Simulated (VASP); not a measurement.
Crystal: Nb3B5.

```
CELL_PARAMETERS angstrom
5.30859 -0.02299 0.03353
-2.67420 4.61491 0.00541
0.01993 0.01522 3.16440
ATOMIC_POSITIONS crystal
Nb 0.00057 0.68776 0.02491
Nb 0.33274 0.34041 0.00788
Nb 0.66797 0.97423 0.99787
B 0.65084 0.32043 0.49413
B 0.34704 0.68321 0.47625
B 0.99916 0.35210 0.50344
B 0.34004 0.99834 0.48071
B 0.66121 0.66247 0.49211
```

The cell was built by a generator and needn't be a form met in nature.

```yaml
Program: VASP 6.6.1
Task: relaxation of cell and atoms
Functional: PBE
Potentials_or_basis: VASP PAW PBE potentials, release 64 (Nb_sv, B)
Cutoff: 520 eV
k_mesh: 5 × 5 × 7
Occupations: gaussian, width 0.15 eV
Spin: no spin polarisation
```

At the start: pressure 18.1 GPa; volume 9.67 Å³/atom.

**Question.** Where does the relaxation end?

**Answer.** Over 13 steps the energy falls by 106.1 meV/atom and the volume is 10.16 Å³/atom (+5.1 %); space group P-62m (No. 189, to 0.05 Å).

The path:
| step | energy change (eV) | largest force (eV/Å) | pressure (GPa) | volume (Å³) |
| --- | --- | --- | --- | --- |
| 1 | 0.0000 | 3.9478 | 18.14 | 77.32 |
| 2 | -0.0526 | 1.1862 | -22.53 | 90.21 |
| 3 | -0.7164 | 0.8566 | -6.16 | 83.35 |
| 4 | -0.7172 | 0.9045 | -5.59 | 83.16 |
| 5 | -0.8245 | 0.4232 | 2.84 | 80.51 |
| 6 | -0.8298 | 0.3314 | 1.20 | 80.97 |
| 7 | -0.8457 | 0.1608 | -0.33 | 81.41 |
| 8 | -0.8460 | 0.1440 | -0.58 | 81.48 |
| 9 | -0.8484 | 0.0560 | 0.41 | 81.17 |
| 10 | -0.8484 | 0.0562 | 0.49 | 81.18 |
| 11 | -0.8488 | 0.0420 | -0.26 | 81.38 |
| 12 | -0.8489 | 0.0336 | -0.11 | 81.31 |
| 13 | -0.8490 | 0.0188 | 0.11 | 81.27 |

Final structure:
```
Nb B
1.0
     5.40706    0.00011   -0.00001
    -2.70335    4.68250   -0.00021
    -0.00003   -0.00007    3.20985
Nb B
3 5
Direct
  0.99992 0.67843 0.99728
  0.32392 0.32636 0.99726
  0.67593 0.00235 0.99730
  0.66670 0.33575 0.49704
  0.33321 0.66900 0.49720
  0.99996 0.34706 0.49700
  0.34475 0.00237 0.49713
  0.65517 0.65763 0.49709
```

The PBE cell relaxation behind this (8 atoms in its input) took 9.2 min of wall time on 2 MPI ranks of Intel Xeon Platinum 8559C (Emerald Rapids). The command was `mpirun -np 2 vasp_std > vasp.out`. The host was shared, so the time is rough.

Follow-up:

There is a warning in the output of the VASP run above:

```
You have a (more or less) 'small supercell' and for smaller cells
it is recommended to use the reciprocal-space projection scheme!
The real-space optimization is not efficient for small cells and it
is also less accurate ...
Therefore, set LREAL=.FALSE. in the INCAR file.
```

LREAL = Auto evaluates the projectors on a real-space grid. That approximation is meant to save time in large cells, and LREAL = .FALSE. avoids its error.

So the calculation was run again with this line in the INCAR, all else as before:

```
LREAL = .FALSE.
```

The warning no longer appears.

|  | first run | second run |
| --- | --- | --- |
| relaxed volume per atom (Å³) | 10.16 | 10.17 |
| relaxed length of the first cell vector (Å) | 5.407 | 5.410 |
| relaxed length of the third cell vector (Å) | 3.210 | 3.211 |

Here the values hardly move, which could only be known by checking.

Both runs used VASP 6.6.1, the later one in a build with local bug fixes. The second took 12 min on one core of an Intel Xeon 6975P-C, on a shared host.
